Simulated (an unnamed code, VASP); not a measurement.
# InP in two plane-wave programs, part 2 of 2

Wanted: the spread between two codes on one cell, functional and k mesh.

VASP 6.6.1 and the unnamed code.

So far: Set-up; VASP: G0W0 gap, PBE.

The database entry behind the starting cell differs from later determinations by our own check (0.1 to 0.3 % short, probably kX units), so it need not match the best structure at ambient conditions.

## (3) the unnamed code: G0W0 gap, PBE

Level of this step: the unnamed code beside VASP: G0W0 on Kohn-Sham DFT, plane waves, PBE, G0W0 (unnamed code).

The unnamed code runs on its default PAW (the set named soft_2) files.

The same cell, functional and mesh now go to the unnamed code, which takes its cutoff from its data sets.

The input, input.yaml:

```yaml
crystal:
  lattice:
    - [0.0, 2.9305, 2.9305]
    - [2.9305, 0.0, 2.9305]
    - [2.9305, 2.9305, 0.0]
  atoms:
    - { symbol: In, position: [0.0, 0.0, 0.0] }
    - { symbol: P, position: [0.25, 0.25, 0.25] }
hamiltonian:
  xc: pbe
  pseudopotentials: { kind: paw }
kpoints:
  mp_grid: { grid: [4, 4, 4] }
scf:
  occupations: { method: fixed }
gw:
  n_empty_bands: 143
  ecut_chi: 120.0
  qp_bands: [v2, c2]
  qp_kpoints: band_edges
  screening: { model: contour_deformation }
```

The run is started by

```bash
$ dft run input.yaml --threads 4 --pin off --max-ram 9216MiB --backend cpu --events-out ev --progress --plain --runs-dir out
```

Numbers of over 12 decimals in the logs are rounded to 6 here.

The log of the run:

```text
Engine: dft, aarch64-unknown-linux-gnu
Pseudopotentials: kind: paw
Pseudopotential: In, paw, valence charge 13, recommended cutoff 420 eV (normal), In.paw
Pseudopotential: P, paw, valence charge 5, recommended cutoff 420 eV (normal), P.paw
Functional definition: PBE
  parameter kappa = 0.804
  parameter beta = 0.066725
  exchange = pbe_x(kappa = kappa, mu = beta*pi^2/3)
  correlation = pbe_c(beta = beta)
Crystal: 2 atoms, lattice volume = 50.333 Å³
Basis set: ecut = 420 eV, 941 PW (Γ)
Bands: 13, of which v1, the nominal top of the filled ones, is band 9 counted from 1 (8 counted from 0)
Symmetry: 24 space group operations
Space group: F-43m (ITA 216), of the structure as read, at distance tolerance 3.7e-5 Å
k-points: 8 of 64 (time reversal used)
Non-local potential: In, projectors of the file, l = 0: 2, l = 1: 2, l = 2: 2, l = 3: 2
Non-local potential: P, projectors of the file, l = 0: 2, l = 1: 2, l = 2: 2
PAW form: soft (Blöchl's): semilocal exchange-correlation on the pseudo side does not see the compensation charge
PAW one-centre angular grid: In, 590 points (default); XC on 64 Gauss nodes
PAW one-centre angular grid: P, 110 points (default); XC on 64 Gauss nodes
Initial density: superposition of atomic densities (neutral atoms: chi_scale 0, normalization atom), corrected by the library's trained network
Initial wavefunctions: pseudopotential atomic-orbital guess
Functional: x = pbe(κ = 0.804, μ = 0.219515), c = pbe(β = 0.066725)
SCF iter   1: F=—  HF=-6353.873811 eV  |F-HF|=—  |Δ(HF+E_count)|=         —  Δρ=1.16e-3  dr2=4.53e-4  ethr=1.77e-3  ⟨swp⟩=5.1  Hψ=560  notcnv=0  defer=13
preconditioner: auto → none  [insulator: Δε(μ)=0.702 eV  Ē_g=14.693 eV  n_scr=14 (ndim 8)  ℏωp=22.2 eV  f_vac=0.021  ε∞_Penn≈3.3]
SCF iter   2: F=—  HF=-6353.872556 eV  |F-HF|=—  |Δ(HF+E_count)|=   1.25e-3  Δρ=8.27e-4  dr2=3.03e-4  ethr=2.52e-6  ⟨swp⟩=3.0  Hψ=271  notcnv=0  defer=15
SCF iter   3: F=—  HF=-6353.872455 eV  |F-HF|=—  |Δ(HF+E_count)|=   1.01e-4  Δρ=3.85e-4  dr2=5.74e-5  ethr=1.68e-6  ⟨swp⟩=2.8  Hψ=188  notcnv=0  defer=16
SCF iter   4: F=—  HF=-6353.872470 eV  |F-HF|=—  |Δ(HF+E_count)|=   1.50e-5  Δρ=1.94e-4  dr2=1.25e-5  ethr=3.19e-7  ⟨swp⟩=2.0  Hψ=186  notcnv=0  defer=14
SCF iter   5: F=—  HF=-6353.872472 eV  |F-HF|=—  |Δ(HF+E_count)|=   2.23e-6  Δρ=1.66e-4  dr2=9.44e-6  ethr=6.96e-8  ⟨swp⟩=2.0  Hψ=118  notcnv=0  defer=14
SCF iter   6: F=—  HF=-6353.872469 eV  |F-HF|=—  |Δ(HF+E_count)|=   3.22e-6  Δρ=7.31e-5  dr2=1.81e-6  ethr=5.24e-8  ⟨swp⟩=2.9  Hψ=176  notcnv=0  defer=14
SCF iter   7: F=-6353.872468 eV  HF=-6353.872468 eV  |F-HF|=5.90e-8  |Δ(HF+E_count)|=   7.85e-7  Δρ=1.42e-5  dr2=6.64e-8  ethr=5.56e-10  ⟨swp⟩=6.0  Hψ=603  notcnv=0
SCF 1 converged in 7 iterations: F = -6353.872468 eV  dr2 = 6.64e-8
  greatest PAW one-centre occupation: 0.981 electrons in one spin orbital (limit 2), on the In atom at site 0 (counted from 0), in its partial waves of l = 2
NSCF: frozen V_eff on 8 k-points
G₀W₀ screening: q 1/8
G₀W₀ screening: q 2/8 (q-point 5)
G₀W₀ screening: q 3/8 (q-point 6)
G₀W₀ screening: q 4/8 (q-point 2)
G₀W₀ screening: q 5/8 (q-point 4)
G₀W₀ screening: q 6/8 (q-point 8)
G₀W₀ screening: q 7/8 (q-point 3)
G₀W₀ screening: q 8/8 (q-point 7)
G₀W₀ self-energy: k 1/5
G₀W₀ self-energy: k 2/5
G₀W₀ self-energy: k 3/5
G₀W₀ self-energy: k 4/5
G₀W₀ self-energy: k 5/5
NSCF: frozen V_eff on 1 k-points
SCF converged after 7 iterations
Free energy (F): -6353.872468 eV
Harris-Foulkes:  -6353.872468 eV  (|F-HF|=5.90e-8)
Internal energy: -6353.872468 eV  (E = F + TS)
E sigma→0 (E₀):  -6353.872468 eV
Fermi energy:    7.040219 eV
--- Per-component energies (eV) ---
  E_band       = -51.752488
  E_kinetic    = 314.214376
  E_local      = -1398.766364  (includes V_loc(G=0)·N_el)
  E_nonlocal   = 401.556570
  E_hartree    = 551.997563
  E_xc         = -276.725899
  E_vxc        = -160.048040  (∫ρ·V_xc dr)
  E_paw        = -4725.440458  (= ΣΔE_a)
  E_vpaw       = -312.694240  (= ΣTr[D̂ρ^β])
  E_aug_tail   = 0.000030  (compensation charges beyond the density's cutoff)
  E_ewald      = -1220.708286
  E_smearing   = -0.000000  (= −TS)
  E_closure    = 0.000000  (closes the sum)
  Σ components = -6353.872468   (vs F -6353.872468, Δ=0.00e0)
--- Band table (eV; the first three rows and the last of 8) ---
  k-point 0: bands = [... 5 lower, -4.4819, 7.0402, 7.0402, 7.0402, 7.7423, 11.0987, 11.0987, 11.0987]
  k-point 1: bands = [... 5 lower, -3.8047, 3.5879, 6.4793, 6.4793, 8.8199, 11.8010, 11.8010, 12.3519]
  k-point 2: bands = [... 5 lower, -2.7534, 1.2902, 6.0632, 6.0632, 8.5235, 11.8195, 11.8195, 14.1325]
  k-point 7: bands = [... 5 lower, -2.0158, 1.4173, 4.0767, 4.1147, 11.3157, 11.4079, 12.5821, 13.2302]
--- G₀W₀: contour deformation, 7 samples at zero and on the imaginary axis and 2 off it, 64 q-points, 143 empty bands' worth ---
  eigenvalues of the whole cell's RPA ε∞ on this k-mesh (on a slab, of 1 + 4πα/V) = 44.1610, 44.1610, 44.1610; static W/v taken at q = 0 is 0.022644
  bands read: the sum over 152 bands ends inside a degenerate multiplet in 1 slot, whose members it reads at an even weight; the widest, k=0: bands 152 to 154 (counted from 1) at 1/3 each
  gw.qp_kpoints: band_edges: 5 of 8 stored k-points solved, in 1 pass; an edge of the gap read off the rows below is read off those points alone
    valence top: of the k-points left out ik 5 came nearest to being solved in a further pass, in band 9 (counted from 1, as in the quasiparticle table): it holds the edge there only if its correction is more favourable than any solved in that band by at least 1.032 eV; those differ by 0.114 eV
    conduction bottom: of the k-points left out ik 4 came nearest to being solved in a further pass, in band 10 (counted from 1, as in the quasiparticle table): it holds the edge there only if its correction is more favourable than any solved in that band by at least 1.585 eV; those differ by 0.248 eV
    ik  band        ε_KS         Σx   Σc(E_QP)       V_xc       Z   E_QP_lin       E_QP  E_QP is
     0     8      7.0402   -16.9234     1.4300   -15.0890  0.7342     6.6274     6.6358  root
     0     9      7.0402   -16.9234     1.4300   -15.0890  0.7342     6.6274     6.6358  root
     0    10      7.7423    -9.9726    -4.0037   -14.0783  0.7542     7.8446     7.8443  root
     0    11     11.0987    -7.0475    -4.4169   -11.5650  0.7463    11.1998    11.1994  root
     1     8      6.4793   -16.4658     1.5832   -14.4464  0.7321     6.0326     6.0431  root
     1     9      6.4793   -16.4658     1.5832   -14.4464  0.7321     6.0326     6.0431  root
     1    10      8.8199    -8.8153    -4.1030   -13.0086  0.7532     8.9105     8.9102  root
     1    11     11.8010    -7.0742    -4.6226   -11.8064  0.7416    11.9111    11.9106  root
     2     8      6.0632   -16.2987     1.7588   -14.0784  0.7288     5.5892     5.6016  root
     2     9      6.0632   -16.2987     1.7588   -14.0784  0.7288     5.5892     5.6016  root
     2    10      8.5235    -8.7833    -4.0330   -12.8898  0.7565     8.5972     8.5970  root
     2    11     11.8195    -6.6914    -4.5835   -11.3454  0.7376    11.8903    11.8901  root
     3     8      5.6224   -15.8880     1.8521   -13.5558  0.7255     5.1279     5.1423  root
     3     9      5.6224   -15.8880     1.8521   -13.5558  0.7255     5.1279     5.1423  root
     3    10      9.5007    -6.9171    -4.0569   -10.9627  0.7595     9.4894     9.4894  root
     3    11     10.1609    -8.4587    -4.3197   -12.8522  0.7418    10.2349    10.2348  root
     6     8      4.7089   -15.5982     2.2530   -12.8271  0.7139     4.1715     4.1909  root
     6     9      4.7089   -15.5982     2.2530   -12.8271  0.7139     4.1715     4.1909  root
     6    10      8.7783    -6.4543    -3.7983   -10.1060  0.7662     8.6326     8.6318  root
     6    11      9.2907    -7.7464    -4.0633   -11.8294  0.7558     9.3105     9.3104  root
```

Elapsed: 7.4 s, on 4 threads of Arm Neoverse V2, shared host; peak memory 0.53 GiB; 25 s of CPU time.

The column dr2 measures how far the density is from self-consistency, as an energy; F and HF (Harris–Foulkes) agree once it is small.

## (4) Comparison

Known differences besides the potentials themselves: the two programs' PAW sets differ in cores and partial waves; the cutoff is 420 eV in the unnamed code and 300 eV in VASP; VASP leaves aspherical gradient terms in its spheres out (LASPH is not set), the unnamed code keeps them; the unnamed code integrates over frequency by contour deformation, VASP on a grid of NOMEGA points. Total energies have different zeros and are not compared.

The two programs side by side:

| quantity | unnamed code | VASP | difference |
| --- | --- | --- | --- |
| G0W0 gap on the mesh (eV) | 1.22 | 1.22 | 0.00 |
| PBE gap under it (eV) | 0.70 | 0.69 | +0.01 |

## (5) What came out

```
difference in G0W0 gap on the mesh (G0W0 gap, PBE) : 0.0020 eV
```

**Reading.** The difference in G0W0 gap on the mesh is 0.0020 eV (G0W0 gap, PBE), within the 0.15 eV picked in this series as the mark of a large difference. Such differences can come from data sets, numerical settings and the points named under the comparisons, not from the functional's error against experiment.

[Lines on the potential files, build, host, timing and source positions are cut from VASP's logs without a mark.]

[Logs are printed without paths, hosts, clocks, repeated set-up lines and the standing remarks that a program may print on its own settings, such as how far it seeks lower states.]

[Hosts, paths, dates, database ids (printed as entryN), source tags and the programs' standing remarks are cut or masked in the printed files.]
